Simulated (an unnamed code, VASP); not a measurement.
# Cross-check of Al (Al(100) film of 3 layers) between VASP and the unnamed code

Aim: how closely do two programs agree when they are given the same cell, functional and k mesh? Of the first pair: The structure shown is the start of the unnamed-code relaxation below; VASP solves that cell, so the two are compared at the walk's first step.

Program: the unnamed code. Level of theory: plane waves, with VASP 6.6.1 beside it; PBE. Results are calculated unless marked as measured.

## (1) Set-up

The cell holds 3 atoms: 3 Al. Its edges and angles: a = 2.864 Å, b = 2.864 Å, c = 31.900 Å, α = 90.0°, β = 90.0°, γ = 90.0°. It derives from Al. Vacuum lies along c. The height across the vacuum is the one that the program set for its solve, not the one typed.

## (2) the unnamed code: relaxation, PBE

The unnamed code runs on its PAW soft_1 files.

The two programs are compared at the cell with which this relaxation starts, whose forces are those of its first step.

Input file input.yaml:

```yaml
crystal:
  lattice:
    - [2.86378, 0.0, 0.0]
    - [0.0, 2.86378, 0.0]
    - [0.0, 0.0, 15.05]
  atoms:
    - { symbol: Al, position: [0.0, 0.0, 0.3654485] }
    - { symbol: Al, position: [0.5, 0.5, 0.5] }
    - { symbol: Al, position: [0.0, 0.0, 0.6345515] }
  periodic: [true, true, false]
kpoints:
  mp_grid: { grid: [10, 10, 1] }
hamiltonian:
  xc: pbe
  pseudopotentials: { kind: paw, paw: { folder: soft_1 } }
scf:
  occupations: { method: gaussian, width: 0.1 }
output:
  forces: true
  stress: true
  eigenvalues: true
  write_density: true
  write_potential: true
  elf: true
  volumetric_format: npy
relax:
  adjacent_minimum: "off"
  f_tol: 0.005
  max_steps: 80
  cell: { stress_2d_tol: 0.02 }
```

Run with:

```sh
> dft run input.yaml --threads 4 --pin off --max-ram 20480MiB --backend cpu --events-out ev --progress --plain --runs-dir out
```

Numbers of over 12 decimals in the logs are rounded to 6 here.

What it wrote:

```text
Warning: crystal.periodic: the lattice vector that does not repeat stood 0.000° off the slab's normal, 15.050 Å along it as the deck builds it. The run solves the slab on a vector along the normal, 31.900 Å long, with every atom where it was (on the deck's vector they left 11.00 Å outside them, and the widest stretch free of ions among them is 2.03 Å). A fractional position that the run reports is one of the run's ce [...]
crystal.periodic: the lattice vector that does not repeat stood 0.000° off the slab's normal, 15.050 Å along it as the deck builds it. The run solves the slab on a vector along the normal, 31.900 Å long, with every atom where it was (on the deck's vector they left 11.00 Å outside them, and the widest stretch free of ions among them is 2.03 Å). A fractional position that the run reports is one of the run's cell, which [...]
Engine: dft, aarch64-unknown-linux-gnu
Pseudopotentials: kind: paw
Pseudopotential: Al, paw, valence charge 3, recommended cutoff 420 eV (normal), soft_1/Al.paw
Functional definition: PBE
  parameter kappa = 0.804
  parameter beta = 0.066725
  exchange = pbe_x(kappa = kappa, mu = beta*pi^2/3)
  correlation = pbe_c(beta = beta)
Crystal: 3 atoms, lattice volume = 261.619 Å³
Basis set: ecut = 420 eV, 5135 PW (Γ), exchange–correlation on 40×40×432 points (8 copies of the dense FFT grid, shifted against one another)
Bands: 9, of which v1, the nominal top of the filled ones, is band 5 counted from 1 (4 counted from 0)
Symmetry: 16 space group operations
Space group: P4/mmm (ITA 123), of the structure as read, at distance tolerance 6.4e-5 Å
k-points: 21 of 100
Non-local potential: Al, projectors of the file, l = 0: 2, l = 1: 2, l = 2: 1
PAW form: soft (Blöchl's): semilocal exchange-correlation on the pseudo side does not see the compensation charge
PAW one-centre angular grid: Al, 110 points (default); XC on 64 Gauss nodes
Initial density: superposition of atomic densities (neutral atoms: chi_scale 0, normalization atom)
Initial wavefunctions: pseudopotential atomic-orbital guess
Functional: x = pbe(κ = 0.804, μ = 0.219515), c = pbe(β = 0.066725)
SCF iter   1: F=—  HF=-1611.964375 eV  |F-HF|=—  |Δ(HF+E_count)|=         —  Δρ=1.18e-2  dr2=2.21e0  ethr=3.10e-3  ⟨swp⟩=11.3  Hψ=2389  notcnv=0
preconditioner: auto → LDOS  [metal: Δε(μ)=0.073 eV  Ē_g=7.128 eV  σ=0.100 eV  W_gap=0.40  n_scr=14 (ndim 8)  ℏωp=6.9 eV  f_vac=0.682  D(μ)=2.13/eV (n_scr^D=12)  β→1.0]
SCF iter   2: F=—  HF=-1611.547918 eV  |F-HF|=—  |Δ(HF+E_count)|=   4.16e-1  Δρ=5.70e-3  dr2=9.26e-2  ethr=3.10e-3  ⟨swp⟩=4.2  Hψ=599  notcnv=0  defer=5
SCF iter   3: F=—  HF=-1611.566074 eV  |F-HF|=—  |Δ(HF+E_count)|=   1.82e-2  Δρ=7.41e-4  dr2=5.99e-3  ethr=1.03e-3  ⟨swp⟩=3.9  Hψ=507  notcnv=0  defer=5
SCF iter   4: F=—  HF=-1611.565139 eV  |F-HF|=—  |Δ(HF+E_count)|=   9.35e-4  Δρ=2.20e-4  dr2=6.02e-4  ethr=6.66e-5  ⟨swp⟩=2.9  Hψ=324  notcnv=0  defer=5
[...]
iter 1 solved again at ethr=1.05e-4 eV; its pass at ethr=3.10e-3 eV (dr2=9.44e-3 eV) is discarded
SCF iter   1: F=—  HF=-1611.660448 eV  |F-HF|=—  |Δ(HF+E_count)|=         —  Δρ=9.11e-4  dr2=1.14e-2  ethr=1.05e-4  ⟨swp⟩=2.1  Hψ=2468  notcnv=0
eigensolver tolerance schedule calibrated: the retry pair's looser diagonalisation under-reported the residual by θ = 0.17 (0.12/decade); ethr = c·dr2/N_el runs at the constant in force after the calibration composes with the one it found (an armed cap, an earlier calibration), c = 7.4e-2
preconditioner: auto → LDOS  [insulator: Δε(μ)=0.098 eV  Ē_g=6.921 eV  σ=0.100 eV  W_gap=0.51  n_scr=14 (ndim 8)  ℏωp=7.1 eV  f_vac=0.698  D(μ)=0.99/eV (n_scr^D=8)  ε∞_Penn≈2.1  β→1.0]
SCF iter   2: F=—  HF=-1611.658883 eV  |F-HF|=—  |Δ(HF+E_count)|=   1.56e-3  Δρ=4.00e-4  dr2=2.07e-3  ethr=9.33e-5  ⟨swp⟩=1.9  Hψ=244  notcnv=0
SCF iter   3: F=—  HF=-1611.658787 eV  |F-HF|=—  |Δ(HF+E_count)|=   9.61e-5  Δρ=8.03e-5  dr2=9.18e-5  ethr=1.70e-5  ⟨swp⟩=2.4  Hψ=288  notcnv=0
SCF iter   4: F=—  HF=-1611.658755 eV  |F-HF|=—  |Δ(HF+E_count)|=   3.22e-5  Δρ=1.94e-5  dr2=1.73e-6  ethr=7.52e-7  ⟨swp⟩=2.2  Hψ=266  notcnv=0
iter 5 did not close the SCF: its close was put off until two iterations running show no level that it waits for move by more than its bar (scf_convergence_deferred on its scf_iter line)
SCF iter   5: F=-1611.658755 eV  HF=-1611.658755 eV  |F-HF|=8.44e-8  |Δ(HF+E_count)|=   6.47e-7  Δρ=5.21e-6  dr2=2.38e-7  ethr=2.46e-9  ⟨swp⟩=18.6  Hψ=2089  notcnv=0
iter 6 did not close the SCF: its close was put off until two iterations running show no level that it waits for move by more than its bar (scf_convergence_deferred on its scf_iter line)
SCF iter   6: F=-1611.658755 eV  HF=-1611.658755 eV  |F-HF|=9.84e-9  |Δ(HF+E_count)|=   3.75e-8  Δρ=1.30e-6  dr2=8.61e-9  ethr=1.95e-9  ⟨swp⟩=10.3  Hψ=1452  notcnv=0
SCF iter   7: F=-1611.658755 eV  HF=-1611.658755 eV  |F-HF|=1.55e-9  |Δ(HF+E_count)|=   1.18e-8  Δρ=1.58e-7  dr2=6.60e-11  ethr=7.06e-11  ⟨swp⟩=8.8  Hψ=1360  notcnv=0
SCF 3 converged in 7 iterations: F = -1611.658755 eV  dr2 = 6.60e-11
  greatest PAW one-centre occupation: 0.483 electrons in one spin orbital (limit 2), on the Al atom at site 2 (counted from 0), in its partial waves of l = 0
relax step   3: F+E_penalty+E_count = -1611.65875548 eV  Δ(F+E_penalty+E_count) = -2.121e-2 eV  max|allowed force component| = 2.475e-2 eV/Å  Δτ_max = 0.0706 Å  P = -0.284 N/m  Ω = 243.741 Å³  energy of the carried Pulay correction = +7.725e-4 eV  fix = [c, alpha, beta]  reactions: c +0.000 N/m  (7 SCF iters, dr2 threshold 3.00e-7 eV, accepted)
[...]
relax step   4: F+E_penalty+E_count = -1611.65916003 eV  Δ(F+E_penalty+E_count) = -4.046e-4 eV  max|allowed force component| = 2.466e-3 eV/Å  Δτ_max = 0.0062 Å  P = +0.010 N/m  Ω = 242.894 Å³  energy of the carried Pulay correction = +8.104e-4 eV  fix = [c, alpha, beta]  reactions: c +0.000 N/m  (6 SCF iters, dr2 threshold 1.02e-7 eV, accepted)
[...]
relax step   5: F+E_penalty+E_count = -1611.65866421 eV  Δ(F+E_penalty+E_count) = +4.958e-4 eV  max|allowed force component| = 2.586e-3 eV/Å  Δτ_max = 0.0000 Å  P = -0.006 N/m  Ω = 242.894 Å³  fix = [c, alpha, beta]  reactions: c +0.000 N/m  stress off target by 5.81e-3 N/m on what of the cell is left free  SCF on the basis re-selected at this cell (its energy is not comparable with the rows above)  (5 SCF iters)
basis re-selected at this cell: Δ(F+E_penalty+E_count) = +4.958e-4 eV, ΔP = -0.015 N/m vs the last step (what re-selecting the basis moved, of the pressure what is left beyond the Pulay correction that the steps carried, after the strain that the cell walked since its last selection, with what the two solves' SCF thresholds leave and, on support functions, any second-order correction that the steps lacked; it is no m [...]
SCF converged after 5 iterations
Free energy (F): -1611.658664 eV
Harris-Foulkes:  -1611.658664 eV  (|F-HF|=7.75e-11)
Internal energy: -1611.653919 eV  (E = F + TS)
E sigma→0 (E₀):  -1611.656292 eV
Entropy (-TS):   -0.004745 eV (-1.582 meV/atom)
Fermi energy:    -4.325278 eV
--- Per-component energies (eV) ---
  E_band       = -74.192355
  E_kinetic    = 63.933027
  E_local      = -5599.401587  (includes V_loc(G=0)·N_el)
  E_nonlocal   = 30.923523
  E_hartree    = 2762.701855
  E_xc         = -110.846488
  E_vxc        = -84.470720  (∫ρ·V_xc dr)
  E_paw        = -1408.283227  (= ΣΔE_a)
  E_vpaw       = -10.580337  (= ΣTr[D̂ρ^β])
  E_aug_tail   = -0.000006  (compensation charges beyond the density's cutoff)
  E_ewald      = 2649.318985
  E_smearing   = -0.004745  (= −TS)
  E_closure    = 0.000000  (closes the sum)
  Σ components = -1611.658664   (vs F -1611.658664, Δ=0.00e0)
--- Forces (eV/Å), atoms counted from 1 ---
  atom   1  Al    -0.00000000     0.00000000    -0.00258603
  atom   2  Al    -0.00000000    -0.00000000     0.00000000
  atom   3  Al    -0.00000000     0.00000000     0.00258603
  max |Σ_I F_I| component: 4.34e-19 eV/Å
--- 2D stress c σ (N/m, compression-positive) ---
       -0.005812      -0.000000       0.000000
       -0.000000      -0.005812       0.000000
        0.000000       0.000000       0.000000
  P = ½ c Tr σ = -0.0058 N/m
--- Band table (eV; the first three rows and the last of 21) ---
  k-point 0: bands = ["-14.7118", "-12.6806", "-9.5520", "-6.5241", "-2.7554", "-0.6956 (-0.6980°)", "0.0249 (-0.0533°)", "0.6108", "1.1298"]
  k-point 1: bands = ["-14.5186", "-12.4892", "-9.3614", "-6.3428", "-2.5778", "-0.5032 (-0.5055°)", "0.0064 (0.0033°)", "0.2392", "0.8024"]
  k-point 2: bands = ["-13.9403", "-11.9166", "-8.7920", "-5.8001", "-2.9352", "-1.9310", "-0.9828 (-0.9828°)", "0.0931", "0.8023"]
  k-point 20: bands = ["-6.0456", "-6.0456", "-4.6408", "-4.2531", "-4.1810", "-4.1810", "-2.6269", "-2.1911", "-1.3131"]
  ° read free of the cell's end (the report's vacuum.weakly_bound_levels)
--- Relaxed structure (4 steps of the walk, 4 accepted, 1 SCFs on fresh bases) ---
  F+E_penalty+E_count = -1611.65866421 eV   max|allowed force component| = 2.586e-3 eV/Å   (the final SCF, on the basis selected at the relaxed cell)
  cell:  # Å, volume = 242.8942 Å³
    - [2.759391, 0, 0.0]
    - [0, 2.759391, 0.0]
    - [0.0, 0.0, 31.900000]
  atoms:
    - { symbol: Al, position: [0, 0, 0.169122] }
    - { symbol: Al, position: [0.500000, 0.500000, 0.235893] }
    - { symbol: Al, position: [0, 0, 0.302665] }
```

The job ended after 7.3 s (4 threads of Arm Neoverse V1, shared host; peak memory 0.49 GiB).

Reading the cycles: dr2 is the Hartree energy of the density residual (eV), the measure of convergence; HF is the Harris–Foulkes estimate of the energy, which meets the free energy F at convergence.

## (3) VASP: single point, PBE, start cell, pair 1

The same cell, functional, mesh and smearing now go to VASP, with its own data sets.

Lines of VASP's logs that name or quote its potential files are left out.

Input file INCAR:

```
SYSTEM = Al
PREC = Accurate
ENCUT = 400
EDIFF = 1E-06
NELM = 120
ISMEAR = 0
SIGMA = 0.1
LREAL = .FALSE.
ALGO = Normal
GGA = PE
NBANDS = 10
LORBIT = 11
LWAVE = .FALSE.
LCHARG = .FALSE.
ISIF = 2
LDIPOL = .TRUE.
IDIPOL = 3
DIPOL = 0.5 0.5 0.236
LVHAR = .TRUE.
LASPH = .TRUE.
GGA_COMPAT = .FALSE.
NELMDL = -8
```

Input file POSCAR:

```
Al
1.0
    2.8637800000      0.0000000000      0.0000000000
    0.0000000000      2.8637800000      0.0000000000
    0.0000000000      0.0000000000     31.9000000000
Al
3
Direct
    0.0000000000      0.0000000000      0.1724137931
    0.5000000000      0.5000000000      0.2358934170
    0.0000000000      0.0000000000      0.2993730408
```

Input file KPOINTS:

```
Automatic mesh
0
Gamma
10 10 1
0 0 0
```

Potentials, in the order of the species: Al (PBE family, release 64).

Run with:

```sh
> mpirun -np 1 vasp_std
```

What it wrote:

```text
[banner, memory and clock lines left out]
running    1 mpi-ranks, on    1 nodes
 distrk:  each k-point on    1 cores,    1 groups
 distr:  one band on    1 cores,    1 groups

 POSCAR found type information on POSCAR Al
 POSCAR found :  1 types and       3 ions
 LDA part: xc-table for (Slater+PW92), standard interpolation
 POSCAR, INCAR and KPOINTS ok, starting setup
 FFT: planning ... GRIDC
 FFT: planning ... GRID_SOFT
 FFT: planning ... GRID
 WAVECAR not read
 entering main loop
       N       E                     dE             d eps       ncg     rms          rms(c)
DAV:   1     0.276235096770E+02    0.27624E+02   -0.23930E+03   420   0.452E+02
DAV:   2    -0.983093742529E+01   -0.37454E+02   -0.34112E+02   660   0.846E+01
DAV:   3    -0.106766372985E+02   -0.84570E+00   -0.83122E+00   552   0.155E+01
DAV:   4    -0.106996977343E+02   -0.23060E-01   -0.23050E-01   588   0.323E+00
DAV:   5    -0.107009235016E+02   -0.12258E-02   -0.12257E-02   642   0.657E-01
DAV:   6    -0.107009825569E+02   -0.59055E-04   -0.59053E-04   624   0.132E-01
DAV:   7    -0.107009877833E+02   -0.52264E-05   -0.52263E-05   682   0.316E-02
DAV:   8    -0.107009880487E+02   -0.26537E-06   -0.26593E-06   520   0.602E-03    0.234E+00
DAV:   9    -0.103459075765E+02    0.35508E+00   -0.11705E+00   452   0.357E+00    0.122E+00
DAV:  10    -0.103072546867E+02    0.38653E-01   -0.94148E-02   520   0.131E+00    0.483E-01
DAV:  11    -0.102966985017E+02    0.10556E-01   -0.14330E-02   548   0.531E-01    0.166E-01
DAV:  12    -0.102938300929E+02    0.28684E-02   -0.21719E-03   520   0.214E-01    0.704E-02
DAV:  13    -0.102935665981E+02    0.26349E-03   -0.34561E-04   520   0.871E-02    0.335E-02
DAV:  14    -0.102937806510E+02   -0.21405E-03   -0.12044E-03   470   0.110E-01    0.282E-02
DAV:  15    -0.102941688924E+02   -0.38824E-03   -0.71177E-05   472   0.420E-02    0.113E-02
DAV:  16    -0.102945884418E+02   -0.41955E-03   -0.37922E-05   438   0.330E-02    0.805E-03
DAV:  17    -0.102947096744E+02   -0.12123E-03   -0.81336E-06   508   0.126E-02    0.665E-03
DAV:  18    -0.102948271378E+02   -0.11746E-03   -0.50350E-06   460   0.701E-03    0.967E-04
DAV:  19    -0.102948496547E+02   -0.22517E-04   -0.37759E-07   444   0.197E-03    0.918E-04
DAV:  20    -0.102948695379E+02   -0.19883E-04   -0.15052E-06   404   0.265E-03    0.275E-04
DAV:  21    -0.102948751494E+02   -0.56115E-05   -0.18324E-07   390   0.104E-03    0.401E-04
DAV:  22    -0.102948792892E+02   -0.41398E-05   -0.16683E-07   376   0.780E-04    0.112E-04
DAV:  23    -0.102948807846E+02   -0.14953E-05   -0.14844E-08   354   0.366E-04    0.403E-05
DAV:  24    -0.102948810254E+02   -0.24086E-06   -0.57698E-09   324   0.238E-04
   1 F= -.10294881E+02 E0= -.10292424E+02  d E =-.491312E-02
```

From OUTCAR (step 3):

```text
ion  position               nearest neighbor table
   1  0.000  0.000  0.172-   2 2.86   2 2.86   2 2.86   2 2.86
   2  0.500  0.500  0.236-   3 2.86   3 2.86   3 2.86   3 2.86   1 2.86   1 2.86   1 2.86   1 2.86

  LATTYP: Found a simple tetragonal cell.
 ALAT       =     2.8637800000
 C/A-ratio  =    11.1391238154

 Subroutine GETGRP returns: Found 16 space group operations
 (whereof  8 operations were pure point group operations)

The static configuration has the point symmetry C_4v.
 The point group associated with its full space group is D_4h.

 Found     21 irreducible k-points:

   k-points           NKPTS =     21   k-points in BZ     NKDIM =     21   number of bands    NBANDS=     10

   dimension x,y,z NGX =    20 NGY =   20 NGZ =  210
   dimension x,y,z NGXF=    40 NGYF=   40 NGZF=  420

   ENCUT  =  400.0 eV  29.40 Ry    5.42 a.u.   4.67  4.67 52.02*2*pi/ulx,y,z

   NELECT =       9.0000    total number of electrons

 k-points in reciprocal lattice and weights: Automatic mesh
   0.00000000  0.00000000  0.00000000       0.010
   0.10000000  0.00000000  0.00000000       0.040
   0.20000000  0.00000000  0.00000000       0.040
   0.30000000  0.00000000  0.00000000       0.040
   0.40000000  0.00000000  0.00000000       0.040
   0.50000000  0.00000000  0.00000000       0.020
   0.10000000  0.10000000  0.00000000       0.040
   0.20000000  0.10000000  0.00000000       0.080
   0.30000000  0.10000000  0.00000000       0.080
[...]
0.50000000  0.40000000  0.00000000       0.040
   0.50000000  0.50000000  0.00000000       0.010

 dipolmoment           0.000000      0.000000      0.000000 electrons x Angstroem

 average (electrostatic) potential at core
       1 -82.7084       2 -82.7839       3 -82.7083

 E-fermi :  -2.1177

 k-point     1 :       0.0000    0.0000    0.0000
  band No.  band energies     occupation
      1     -12.4201      2.00000
      2     -10.1591      2.00000
      3      -6.7895      2.00000
      4      -3.7908      2.00000
      5       0.0588      0.00000
      6       1.8322      0.00000
      7       2.3559      0.00000
      8       2.6793      0.00000
      9       2.7582      0.00000
    ...

 k-point     2 :       0.1000    0.0000    0.0000
  band No.  band energies     occupation
      1     -12.2405      2.00000
      2      -9.9815      2.00000
      3      -6.6132      2.00000
      4      -3.6235      2.00000
      5       0.2123      0.00000
      6       1.3757      0.00000
      7       2.0123      0.00000
      8       2.5398      0.00000
      9       2.8627      0.00000
    ...

 k-point     3 :       0.2000    0.0000    0.0000
  band No.  band energies     occupation
      1     -11.7031      2.00000
      2      -9.4502      2.00000
      3      -6.0865      2.00000
      4      -3.1252      2.00000
      5      -1.3886      0.00000
      6       0.7786      0.00000
      7       0.7787      0.00000
      8       2.5566      0.00000
      9       3.0810      0.00000
    ...

  Total       -1.9870528     -1.9870528      1.0606897      0.0000000      0.0000000      0.0000000
  in kB      -12.1688627    -12.1688627      6.4957448      0.0000000      0.0000000      0.0000000
  external PRESSURE =      -5.9473269 kB  Pullay stress =       0.0000000 kB

  energy-cutoff  :      400.00
  volume of cell :      261.62
      direct lattice vectors                 reciprocal lattice vectors
     2.863780000  0.000000000  0.000000000     0.349188834  0.000000000  0.000000000
     0.000000000  2.863780000  0.000000000     0.000000000  0.349188834  0.000000000
     0.000000000  0.000000000 31.900000000     0.000000000  0.000000000  0.031347962

 POSITION                                       TOTAL-FORCE (eV/Angst)
 -----------------------------------------------------------------------------------
      0.00000      0.00000      5.50000         0.000000      0.000000     -0.263578
      1.43189      1.43189      7.52500        -0.000000      0.000000      0.000000
      0.00000      0.00000      9.55000        -0.000000      0.000000      0.263578
 -----------------------------------------------------------------------------------
    total drift:                               -0.000000     -0.000000      0.000001

  FREE ENERGIE OF THE ION-ELECTRON SYSTEM (eV)
  ---------------------------------------------------
  free  energy   TOTEN  =       -10.2948810254 eV

  energy  without entropy=      -10.2899679015  energy(sigma->0) =      -10.29242446

 vacuum level on the upper side and lower side of the slab         2.415         2.415

 total charge
# of ion       s       p       d       tot
------------------------------------------
    1        0.474   0.289   0.000   0.763
    2        0.424   0.344   0.000   0.768
    3        0.474   0.289   0.000   0.763
--------------------------------------------------
tot          1.373   0.922   0.000   2.294

[... 3 further parts left out ...]
```

The run ends at a pressure of -0.59 GPa, with forces up to 0.26 eV/Å.

## (4) Comparison

Known differences besides the potentials themselves: the unnamed code cuts the interaction across the vacuum, VASP repeats the sheet with a dipole correction (LDIPOL); the cutoff is 420 eV in the unnamed code and 400 eV in VASP. Total energies have different zeros and are not compared.

Forces (eV/Å; atoms numbered as in POSCAR):

| atom | unnamed code x, y, z | VASP x, y, z |
| --- | --- | --- |
| Al1 | 0.000, 0.000, -0.266 | 0.000, 0.000, -0.264 |
| Al2 | 0.000, 0.000, 0.000 | 0.000, 0.000, 0.000 |
| Al3 | 0.000, 0.000, 0.266 | 0.000, 0.000, 0.264 |

The forces differ by 1.2 meV/Å r.m.s., which is 1.0 % of the r.m.s. force of 0.124 eV/Å (both taken over all components). Where the cell holds vacuum, a pressure given here is an average over it and none of the material.

## (5) the unnamed code: relaxation, PBE

This run makes the geometry at which the two programs are then compared.

The structure compared here is the end of the unnamed-code relaxation.

This is the run of step 2 again, met here at its other cell.

[end of part 1 of 2]

[Lines on the potential files, build, host, timing and source positions are cut from VASP's logs without a mark.]

[Logs are printed without paths, hosts, clocks, repeated set-up lines and the standing remarks that a program may print on its own settings, such as how far it seeks lower states.]

[Hosts, paths, dates, database ids (printed as entryN), source tags and the programs' standing remarks are cut or masked in the printed files.]
